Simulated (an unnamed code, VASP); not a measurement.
## Te2Mo: VASP beside the unnamed code

Aim: how closely do two programs agree when they are given the same cell, functional and k mesh? The cell is taken from a series of runs on this material, whose earlier steps may have relaxed, scaled, displaced or heated it; both programs get it as it stands.

Method: plane waves, with VASP 6.6.1 beside it; single point at r2SCAN, in the unnamed code.

### Step 1. The structure

The cell holds 6 atoms: 4 Te and 2 Mo. Cell: a = 3.439 Å, b = 3.439 Å, c = 43.800 Å, α = 90.0°, β = 90.0°, γ = 120.0°. It derives from Te2Mo. Vacuum lies along c.

### Step 2. VASP: single point, r2SCAN

With cell and atoms fixed, the geometry can't cause a difference; cores, projectors, grids and the points listed under the comparison can.

Lines of VASP's logs that name or quote its potential files are left out.

File INCAR:

```
SYSTEM = Te2Mo
PREC = Accurate
ENCUT = 440
EDIFF = 1E-06
NELM = 300
ISMEAR = 0
SIGMA = 0.01
LREAL = .FALSE.
ALGO = Normal
METAGGA = R2SCAN
LASPH = .TRUE.
NBANDS = 32
LORBIT = 11
LWAVE = .FALSE.
LCHARG = .FALSE.
ISIF = 2
LDIPOL = .TRUE.
IDIPOL = 3
DIPOL = 0.5 0.5 0.5
LVHAR = .TRUE.
GGA_COMPAT = .FALSE.
EFERMI = MIDGAP
NELMDL = -8
LMIXTAU = .TRUE.
KPAR = 2
AMIX = 0.1
BMIX = 1E-04
```

File POSCAR:

```
Te2Mo
1.0
    3.4389077306      0.0000000000      0.0000000000
   -1.7194538653      2.9781814560      0.0000000000
    0.0000000000      0.0000000000     43.8000000000
Te Mo
4 2
Direct
    0.3333333332      0.6666666666      0.3824180727
    0.3333333332      0.6666666666      0.4653490213
    0.6666666666      0.3333333332      0.5346509787
    0.6666666666      0.3333333332      0.6175819273
    0.6666666666      0.3333333332      0.4238418147
    0.3333333332      0.6666666666      0.5761581853
```

File KPOINTS:

```
Automatic mesh
0
Gamma
6 6 1
0 0 0
```

PAW data sets: Te and Mo_sv (PBE family, release 64).

Launch:

```
> mpirun -np 2 vasp_std
```

Numbers of over 12 decimals in the logs are rounded to 6 here.

Log:

```text
[banner, memory and clock lines left out]
running    2 mpi-ranks, on    1 nodes
 distrk:  each k-point on    1 cores,    2 groups
 distr:  one band on    1 cores,    1 groups

 POSCAR found type information on POSCAR TeMo
 POSCAR found :  2 types and       6 ions
|                                                                             |
|               ----> ADVICE to this user running VASP <----                  |
|                                                                             |
|     You enforced a specific xc type in the INCAR file but a different       |
|     [... a line on the potential file left out ...]
|     I HOPE YOU KNOW WHAT YOU ARE DOING!                                     |
|                                                                             |

 LDA part: xc-table for (None), standard interpolation
 POSCAR, INCAR and KPOINTS ok, starting setup
 FFT: planning ... GRIDC
 FFT: planning ... GRID_SOFT
 FFT: planning ... GRID
 WAVECAR not read
 entering main loop
       N       E                     dE             d eps       ncg     rms          rms(c)
DAV:   1     0.285325864537E+03    0.28533E+03   -0.22987E+04   560   0.111E+03
DAV:   2    -0.140216030079E+03   -0.42554E+03   -0.41675E+03   616   0.277E+02
DAV:   3    -0.170038904607E+03   -0.29823E+02   -0.29471E+02   560   0.707E+01
DAV:   4    -0.170988522324E+03   -0.94962E+00   -0.94462E+00   632   0.121E+01
DAV:   5    -0.171008745002E+03   -0.20223E-01   -0.20215E-01   608   0.195E+00
DAV:   6    -0.171009161977E+03   -0.41697E-03   -0.41686E-03   624   0.258E-01
DAV:   7    -0.171009174032E+03   -0.12055E-04   -0.12054E-04   608   0.468E-02
DAV:   8    -0.171009174584E+03   -0.55241E-06   -0.55226E-06   512   0.811E-03    0.262E+01
DAV:   9    -0.159635079372E+03    0.11374E+02   -0.13877E+00   456   0.903E+00    0.199E+01
DAV:  10    -0.154505997366E+03    0.51291E+01   -0.56242E+00   488   0.162E+01    0.793E+00
DAV:  11    -0.154259880780E+03    0.24612E+00   -0.65394E-01   536   0.415E+00    0.465E+00
DAV:  12    -0.155267955522E+03   -0.10081E+01   -0.54759E-01   552   0.381E+00    0.256E+00
DAV:  13    -0.155236856201E+03    0.31099E-01   -0.21083E-01   504   0.281E+00    0.197E+00
DAV:  14    -0.155186751665E+03    0.50105E-01   -0.27956E-02   568   0.113E+00    0.162E+00
[...]
DAV:  22    -0.155249612664E+03    0.12767E-03   -0.10133E-04   520   0.648E-02    0.110E+00
DAV:  23    -0.155249797688E+03   -0.18502E-03   -0.10083E-04   536   0.519E-02    0.125E+00
DAV:  24    -0.155249944605E+03   -0.14692E-03   -0.15388E-04   560   0.695E-02    0.144E+00
DAV:  25    -0.155249926929E+03    0.17676E-04   -0.24025E-05   440   0.231E-02    0.140E+00
DAV:  26    -0.155249920523E+03    0.64060E-05   -0.95532E-07   360   0.583E-03    0.139E+00
DAV:  27    -0.155249926311E+03   -0.57880E-05   -0.26866E-06   424   0.865E-03    0.141E+00
DAV:  28    -0.155249953592E+03   -0.27280E-04   -0.12972E-05   472   0.179E-02    0.150E+00
DAV:  29    -0.155249953676E+03   -0.84126E-07   -0.12008E-06   328   0.504E-03
   1 F= -.15524995E+03 E0= -.15524995E+03  d E =0.000000E+00
```

OUTCAR, selected parts (step 2):

```text
ion  position               nearest neighbor table
   1  0.333  0.667  0.382-   5 2.69   5 2.69   5 2.69   2 3.63
   2  0.333  0.667  0.465-   5 2.69   5 2.69   5 2.69   3 3.63   3 3.63   3 3.63   1 3.63
   3  0.667  0.333  0.535-   6 2.69   6 2.69   6 2.69   2 3.63   2 3.63   2 3.63   4 3.63
   4  0.667  0.333  0.618-   6 2.69   6 2.69   6 2.69   3 3.63
   5  0.667  0.333  0.424-   1 2.69   1 2.69   1 2.69   2 2.69   2 2.69   2 2.69
   6  0.333  0.667  0.576-   4 2.69   4 2.69   4 2.69   3 2.69   3 2.69   3 2.69

  LATTYP: Found a hexagonal cell.
 ALAT       =     3.4389077306
 C/A-ratio  =    12.7366022677

 Subroutine GETGRP returns: Found 12 space group operations
 (whereof 12 operations were pure point group operations)

The static configuration has the point symmetry D_3d.

 Found      7 irreducible k-points:

   k-points           NKPTS =      7   k-points in BZ     NKDIM =      7   number of bands    NBANDS=     32

   dimension x,y,z NGX =    24 NGY =   24 NGZ =  300
   dimension x,y,z NGXF=    48 NGYF=   48 NGZF=  600

   ENCUT  =  440.0 eV  32.34 Ry    5.69 a.u.   5.88  5.88 74.91*2*pi/ulx,y,z

   NELECT =      52.0000    total number of electrons

 k-points in reciprocal lattice and weights: Automatic mesh
   0.00000000  0.00000000  0.00000000       0.028
   0.16666667  0.00000000  0.00000000       0.167
   0.33333333  0.00000000  0.00000000       0.167
   0.50000000  0.00000000  0.00000000       0.083
   0.16666667  0.16666667  0.00000000       0.167
   0.33333333  0.16666667  0.00000000       0.333
   0.33333333  0.33333333  0.00000000       0.056

 dipolmoment           0.000000      0.000000      0.000000 electrons x Angstroem

 average (electrostatic) potential at core
       1 -99.7309       2 -99.7204       3 -99.7204       4 -99.7309       5 -87.1446
       6 -87.1446

 E-fermi :   0.0700

 k-point     1 :       0.0000    0.0000    0.0000
  band No.  band energies     occupation
    ...
     22      -1.5352      2.00000
     23      -1.5352      2.00000
     24      -1.5001      2.00000
     25      -1.5001      2.00000
     26      -0.3754      2.00000
     27       2.7444      0.00000
     28       2.7444      0.00000
     29       2.9359      0.00000
     30       2.9359      0.00000
     31       3.1264      0.00000
    ...

 k-point     2 :       0.1667    0.0000    0.0000
  band No.  band energies     occupation
    ...
     22      -1.9709      2.00000
     23      -1.7895      2.00000
     24      -1.5375      2.00000
     25      -1.4895      2.00000
     26      -0.8599      2.00000
     27       1.6080      0.00000
     28       1.7214      0.00000
     29       1.9457      0.00000
     30       2.0600      0.00000
     31       2.1663      0.00000
    ...

 k-point     3 :       0.3333    0.0000    0.0000
  band No.  band energies     occupation
    ...
     22      -2.2370      2.00000
     23      -1.8742      2.00000
     24      -1.7058      2.00000
     25      -1.3196      2.00000
     26      -1.1715      2.00000
     27       0.8725      0.00000
     28       1.1912      0.00000
     29       1.2331      0.00000
     30       1.4594      0.00000
     31       2.1669      0.00000
    ...

  Total        6.6858131      6.6858131      4.0751211     -0.0000000      0.0000000      0.0000000
  in kB       23.8791591     23.8791591     14.5547690     -0.0000000      0.0000000      0.0000000
  external PRESSURE =      20.7710290 kB  Pullay stress =       0.0000000 kB

  energy-cutoff  :      440.00
  volume of cell :      448.59
      direct lattice vectors                 reciprocal lattice vectors
     3.438907731  0.000000000  0.000000000     0.290790006  0.167887688  0.000000000
    -1.719453865  2.978181456  0.000000000     0.000000000  0.335775377  0.000000000
     0.000000000  0.000000000 43.800000000     0.000000000  0.000000000  0.022831050

 POSITION                                       TOTAL-FORCE (eV/Angst)
 -----------------------------------------------------------------------------------
     -0.00000      1.98545     16.74991         0.000000      0.000000     -0.344143
     -0.00000      1.98545     20.38229         0.000000     -0.000000     -0.086196
      1.71945      0.99273     23.41771        -0.000000      0.000000      0.086196
      1.71945      0.99273     27.05009        -0.000000     -0.000000      0.344143
      1.71945      0.99273     18.56427        -0.000000      0.000000     -0.105419
     -0.00000      1.98545     25.23573         0.000000      0.000000      0.105419
 -----------------------------------------------------------------------------------
    total drift:                                0.000001      0.000001      0.000000

  FREE ENERGIE OF THE ION-ELECTRON SYSTEM (eV)
  ---------------------------------------------------
  free  energy   TOTEN  =      -155.2499536759 eV

  energy  without entropy=     -155.2499536759  energy(sigma->0) =     -155.24995368

 vacuum level on the upper side and lower side of the slab         4.301         4.301

 total charge
# of ion       s       p       d       tot
------------------------------------------
    1        1.392   2.041   0.070   3.503
    2        1.397   2.036   0.076   3.509
    3        1.397   2.036   0.076   3.509
    4        1.392   2.041   0.070   3.503
    5        2.254   6.163   4.005  12.422
    6        2.254   6.163   4.005  12.422
--------------------------------------------------
tot         10.086  20.479   8.303  38.868

[... 3 further parts left out ...]
```

### Step 3. The unnamed code: single point, r2SCAN

The unnamed code runs on its default PAW (the set named soft_2) files.

The same cell, functional and mesh now go to the unnamed code, which takes its cutoff from its data sets.

File input.yaml:

```yaml
crystal:
  lattice:
    - [3.4389077306, 0.0, 0.0]
    - [-1.7194538653, 2.978181456, 0.0]
    - [0.0, 0.0, 43.8]
  atoms:
    - { symbol: Te, position: [0.3333333333, 0.6666666667, 0.3824180727] }
    - { symbol: Mo, position: [0.6666666667, 0.3333333333, 0.4238418147] }
    - { symbol: Te, position: [0.3333333333, 0.6666666667, 0.4653490213] }
    - { symbol: Te, position: [0.6666666667, 0.3333333333, 0.5346509787] }
    - { symbol: Mo, position: [0.3333333333, 0.6666666667, 0.5761581853] }
    - { symbol: Te, position: [0.6666666667, 0.3333333333, 0.6175819273] }
  periodic: [true, true, false]
kpoints:
  mp_grid: { grid: [6, 6, 1] }
  band_path:
    path:
      - [0.0, 0.0, 0.0]
      - [0.5, 0.0, 0.0]
      - [0.3333333333, 0.3333333333, 0.0]
      - [0.2222222222, 0.2222222222, 0.0]
    npoints: 1
hamiltonian:
  xc: r2scan
scf:
  occupations: { method: fixed }
  n_extra_bands: 6
output:
  eigenvalues: true
  forces: true
  stress: true
```

Launch:

```
> dft run input.yaml --threads 32 --pin off --max-ram 129024MiB --backend cuda --devices 1 --max-vram 157GiB --events-out ev --progress --plain --runs-dir out
```

Log:

```text
scf.n_extra_bands = 6 over 46 filled bands (N_el = 92.0): the run solves 52 bands
GPUs: using 1 of 1 available (devices: 1).
Engine: dft, aarch64-unknown-linux-gnu
Pseudopotentials: kind: paw
Pseudopotential: Te, paw, valence charge 16, recommended cutoff 500 eV (meta_gga), Te.paw
Pseudopotential: Mo, paw, valence charge 14, recommended cutoff 500 eV (meta_gga), Mo.paw
Functional definition: r2SCAN
  parameter k0 = 0.174
  parameter k1 = 0.065
  parameter a1 = 4.9479
  exchange = r2scan_x(k0 = k0, k1 = k1, a1 = a1)
  correlation = r2scan_c
device memory: the entry about to start is reckoned to put 9.5 GiB on a device that reports 182.5 GiB free (of which the cap on the GPU budget leaves the run 157.0 GiB)
GPU FFT provider: cuFFT
GPU libraries: cuBLAS 13.8.1, cuFFT 12.4.0, cuSOLVER 12.3.2
GPU matrix products: emulated (plane waves: as basis.precision tells), large ones in fixed point in workspaces of 1.00 GiB
Crystal: 6 atoms, lattice volume = 448.586 Å³
Basis set: ecut = 500 eV, 11427 PW (Γ), exchange–correlation on 108×108×1280 points (64 copies of the dense FFT grid, shifted against one another)
Bands: 52, of which v1, the nominal top of the filled ones, is band 46 counted from 1 (45 counted from 0)
Symmetry: 12 space group operations
Space group: P-3m1 (ITA 164), of the structure as read, at distance tolerance 7.7e-5 Å
k-points: 7 of 36
Non-local potential: Te, projectors of the file, l = 0: 2, l = 1: 2, l = 2: 2, l = 3: 2
Non-local potential: Mo, projectors of the file, l = 0: 3, l = 1: 2, l = 2: 2, l = 3: 1
PAW form: soft (Blöchl's): semilocal exchange-correlation on the pseudo side does not see the compensation charge
PAW frozen core: Te, regenerated for the run's functional (the file was generated under x = pbe(κ = 0.804, μ = 0.219515), c = pbe(β = 0.066725))
PAW frozen core: Mo, regenerated for the run's functional (the file was generated under x = pbe(κ = 0.804, μ = 0.219515), c = pbe(β = 0.066725))
PAW one-centre angular grid: Te, 590 points (default); XC on 160 Gauss nodes
PAW one-centre angular grid: Mo, 590 points (default); XC on 160 Gauss nodes
Initial density: superposition of atomic densities (neutral atoms: chi_scale 0, normalization atom), corrected by the library's trained network
Initial wavefunctions: pseudopotential atomic-orbital guess
GPU buffer pool allocated for 233280 grid points (all kernels)
GPU transforms: local potential: pruned to the plane-wave sphere, on 25×25×320; band sums: pruned to the plane-wave sphere, on 27×27×320
Functional: x = r2scan, c = r2scan; τ floored in thin density (d = 2e-4 eV/Å³)
SCF iter   1: F=—  HF=-37915.824887 eV  |F-HF|=—  |Δ(HF+E_count)|=         —  Δρ=4.77e-3  dr2=2.42e-1  dr2_τ=3.70e-2  ethr=1.77e-3  ⟨swp⟩=7.1  Hψ=1715  notcnv=0  defer=25
preconditioner: auto → Resta (q_TF=auto, 2.095 Å⁻¹)  ε∞=3.2  [insulator: Δε(μ)=0.859 eV  Ē_g=7.042 eV  n_scr=28 (ndim 8)  ℏωp=10.5 eV  f_vac=0.675  ε∞_Penn≈3.2  vacuum switching on, ρ_ref=3.6e-3 e/Å³]
SCF iter   2: F=—  HF=-37915.911616 eV  |F-HF|=—  |Δ(HF+E_count)|=   8.67e-2  Δρ=3.65e-3  dr2=2.59e-1  dr2_τ=1.46e-2  ethr=2.64e-4  ⟨swp⟩=4.3  Hψ=745  notcnv=0  defer=27
SCF iter   3: F=—  HF=-37915.890711 eV  |F-HF|=—  |Δ(HF+E_count)|=   2.09e-2  Δρ=1.84e-3  dr2=5.92e-3  dr2_τ=2.98e-4  ethr=2.64e-4  ⟨swp⟩=3.4  Hψ=511  notcnv=0  defer=28
SCF iter   4: F=—  HF=-37915.898999 eV  |F-HF|=—  |Δ(HF+E_count)|=   8.29e-3  Δρ=2.35e-4  dr2=1.48e-3  dr2_τ=5.35e-5  ethr=6.43e-6  ⟨swp⟩=4.9  Hψ=998  notcnv=0  defer=28
SCF iter   5: F=—  HF=-37915.898798 eV  |F-HF|=—  |Δ(HF+E_count)|=   2.01e-4  Δρ=2.40e-4  dr2=1.28e-3  dr2_τ=3.23e-5  ethr=1.61e-6  ⟨swp⟩=3.1  Hψ=578  notcnv=0  defer=28
SCF iter   6: F=—  HF=-37915.898873 eV  |F-HF|=—  |Δ(HF+E_count)|=   7.48e-5  Δρ=7.20e-5  dr2=9.70e-5  dr2_τ=1.59e-6  ethr=1.39e-6  ⟨swp⟩=2.4  Hψ=475  notcnv=0  defer=28
SCF iter   7: F=—  HF=-37915.899150 eV  |F-HF|=—  |Δ(HF+E_count)|=   2.78e-4  Δρ=3.58e-5  dr2=2.51e-5  dr2_τ=1.40e-7  ethr=1.05e-7  ⟨swp⟩=2.7  Hψ=543  notcnv=0  defer=28
SCF iter   8: F=—  HF=-37915.899152 eV  |F-HF|=—  |Δ(HF+E_count)|=   1.83e-6  Δρ=5.53e-6  dr2=4.14e-7  dr2_τ=2.91e-8  ethr=2.73e-8  ⟨swp⟩=3.0  Hψ=522  notcnv=0  defer=28
SCF iter   9: F=-37915.899153 eV  HF=-37915.899153 eV  |F-HF|=1.18e-9  |Δ(HF+E_count)|=   3.73e-7  Δρ=3.33e-6  dr2=4.57e-8  dr2_τ=3.20e-9  ethr=1.09e-10  ⟨swp⟩=21.7  Hψ=2784  notcnv=0
SCF 1 converged in 9 iterations: F = -37915.899153 eV  dr2 = 4.57e-8
  greatest PAW one-centre occupation: 0.997 electrons in one spin orbital (limit 2), on the Te atom at site 3 (counted from 0), in its partial waves of l = 2
device memory: the entry about to start is reckoned to put 3.2 GiB on a device that reports 182.5 GiB free (of which the cap on the GPU budget leaves the run 157.0 GiB)
NSCF: frozen V_eff on 4 k-points
SCF converged after 9 iterations
Free energy (F): -37915.899153 eV
Harris-Foulkes:  -37915.899153 eV  (|F-HF|=1.18e-9)
Internal energy: -37915.899153 eV  (E = F + TS)
E sigma→0 (E₀):  -37915.899153 eV
Fermi energy:    -4.669951 eV
--- Per-component energies (eV) ---
  E_band       = -2803.369971
  E_kinetic    = 1612.655713
  E_local      = -506817.511263  (includes V_loc(G=0)·N_el)
  E_nonlocal   = -953.173636
  E_hartree    = 253058.024537
  E_xc         = -821.690230
  E_vxc        = -964.701778  (∫ρ·V_xc dr)
  E_paw        = -25182.659479  (= ΣΔE_a)
  E_vpaw       = -1858.053954  (= ΣTr[D̂ρ^β])
  E_aug_tail   = -0.000132  (compensation charges beyond the density's cutoff)
  E_vtau       = 61.399255  (kinetic-family band-sum trace: ∫τ·v_τ [+ j·A + Jᵃ·Aᵃ] dr)
  E_ewald      = 241187.758324
  E_core_change = 0.697015  (= ΣΔE_core)
  E_smearing   = -0.000000  (= −TS)
  E_closure    = -0.000000  (closes the sum)
  Σ components = -37915.899153   (vs F -37915.899153, Δ=0.00e0)
--- Forces (eV/Å), atoms counted from 1 ---
  atom   1  Te     0.00000000    -0.00000000    -0.28691137
  atom   2  Mo     0.00000000     0.00000000    -0.09249195
  atom   3  Te     0.00000000    -0.00000000    -0.13512664
  atom   4  Te     0.00000000     0.00000000     0.13512664
  atom   5  Mo     0.00000000    -0.00000000     0.09249195
  atom   6  Te    -0.00000000     0.00000000     0.28691137
  max |Σ_I F_I| component: 3.47e-18 eV/Å
--- 2D stress c σ (N/m, compression-positive) ---
       10.405209       0.000000       0.000000
       -0.000000      10.405209       0.000000
        0.000000       0.000000       0.000000
  P = ½ c Tr σ = 10.4052 N/m
--- Band table (eV; the first three rows and the last of 7) ---
[... rows of the band table ...]
  ° read free of the cell's end (the report's vacuum.weakly_bound_levels)
```

Elapsed: 1.8 s, on 1 × NVIDIA GB200 with 32 threads of Arm Neoverse V2, shared host; peak memory 1.7 GiB.

### Step 4. Side by side

Known differences besides the potentials themselves: VASP keeps PBE cores, the unnamed code makes them for the functional; fixed occupations in the unnamed code, narrow Gaussian smearing in VASP; the unnamed code cuts the interaction across the vacuum, VASP repeats the sheet with a dipole correction; the data sets differ in valence electrons: 92 a cell in the unnamed code, 52 in VASP; the data sets hold 92 valence electrons in the unnamed code (default PAW (the set named soft_2) files) and 52 in VASP; the cutoff is 500 eV in the unnamed code and 440 eV in VASP. Total energies have different zeros and are not compared.

The two programs side by side:

```csv
quantity,unnamed code,VASP,difference
gap on the k mesh (eV),0.897,0.891,+0.006
```

Forces (eV/Å; atoms numbered as in POSCAR):

```csv
atom,"unnamed code x, y, z","VASP x, y, z"
Te1,"0.000, 0.000, -0.287","0.000, 0.000, -0.344"
Te2,"0.000, 0.000, -0.135","0.000, 0.000, -0.086"
Te3,"0.000, 0.000, 0.135","0.000, 0.000, 0.086"
Te4,"0.000, 0.000, 0.287","0.000, 0.000, 0.344"
Mo5,"0.000, 0.000, -0.092","0.000, 0.000, -0.105"
Mo6,"0.000, 0.000, 0.092","0.000, 0.000, 0.105"
```

The forces differ by 25 meV/Å r.m.s., which is 20.6 % of the r.m.s. force of 0.12 eV/Å (both taken over all components). A gap on the mesh is an upper bound, since the band edges may lie between its points. VASP's last cycles still show a density residual of 1e-01, so its state may not be settled.

### Step 5. Outcome

```
r.m.s. force difference (single point, r2SCAN) : 25 meV/Å
```

In words: The r.m.s. force difference is 25 meV/Å (single point, r2SCAN), beyond the 12 meV/Å picked in this series as the mark of a large difference. What causes the difference of the single point, r2SCAN pair stays open here. Such differences can come from data sets, numerical settings and the points named under the comparisons, not from the functional's error against experiment.

### Going back: the electronic cycle stopped too early

The electronic cycle of VASP's single point in step 2 ended like this:

```text
DAV:  27    -0.155249926311E+03   -0.57880E-05   -0.26866E-06   424   0.865E-03    0.141E+00
DAV:  28    -0.155249953592E+03   -0.27280E-04   -0.12972E-05   472   0.179E-02    0.150E+00
DAV:  29    -0.155249953676E+03   -0.84126E-07   -0.12008E-06   328   0.504E-03
```

It met EDIFF = 1e-06 eV while the density's residual, rms(c) in the last column, was still 0.15. EDIFF only tests the change in energy from one step to the next, and that can pause while the density is still moving.

The rerun has a tighter EDIFF. Changes to INCAR:

```diff
-EDIFF = 1E-06
+EDIFF = 1E-09
```

Started by `mpirun -np 2 vasp_std`, it ends with:

```text
DAV:  57    -0.155249805935E+03   -0.38976E-07   -0.16755E-08   408   0.116E-03    0.326E-04
DAV:  58    -0.155249805945E+03   -0.97343E-08   -0.33264E-09   400   0.628E-04    0.216E-04
DAV:  59    -0.155249805945E+03    0.23738E-09   -0.25456E-09   392   0.581E-04
   1 F= -.15524981E+03 E0= -.15524981E+03  d E =0.000000E+00
```

Before and after:

| run | EDIFF (eV) | last rms(c) | energy (eV) | gap (eV) | largest force (eV/Å) |
| --- | --- | --- | --- | --- | --- |
| first run | 1e-06 | 1.5e-01 | -155.2500 | 0.891 | 0.344 |
| the same again | 1e-06 | 1.5e-01 | -155.2500 | 0.891 | 0.344 |
| test | 1e-08 | 2.1e-05 | -155.2498 | 0.891 | 0.313 |
| rerun | 1e-09 | 2.2e-05 | -155.2498 | 0.891 | 0.313 |

The last step of the series changes these results by at most 0.0001 eV and 0.001 eV/Å, which is about how well the rerun is converged in this setting. The first run was on 2 MPI ranks of AMD EPYC 9R45 (Zen 5), shared host. The new runs used another build of VASP 6.6.1, on 2 MPI ranks of AMD EPYC (Zen 3) in a virtual machine, shared host.

The largest force goes from 0.344 to 0.313 eV/Å (-9.0 %). Single force components change by up to 0.031 eV/Å. These values supersede the first ones. Other numbers and conclusions above still rest on the first settings, and may be off too.

Beside the unnamed code, whose run is unchanged (differences are the unnamed code less VASP):

| quantity | unnamed code | VASP, first | VASP, rerun | difference, first | difference, rerun |
| --- | --- | --- | --- | --- | --- |
| gap (eV) | 0.897 | 0.891 | 0.891 | +0.006 | +0.006 |

The r.m.s. difference from the unnamed code's forces goes from 25 to 13 meV/Å.

[Lines on the potential files, build, host, timing and source positions are cut from VASP's logs without a mark.]

[Logs are printed without paths, hosts, clocks, repeated set-up lines and the standing remarks that a program may print on its own settings, such as how far it seeks lower states.]

[Hosts, paths, dates, database ids (printed as entryN), source tags and the programs' standing remarks are cut or masked in the printed files.]
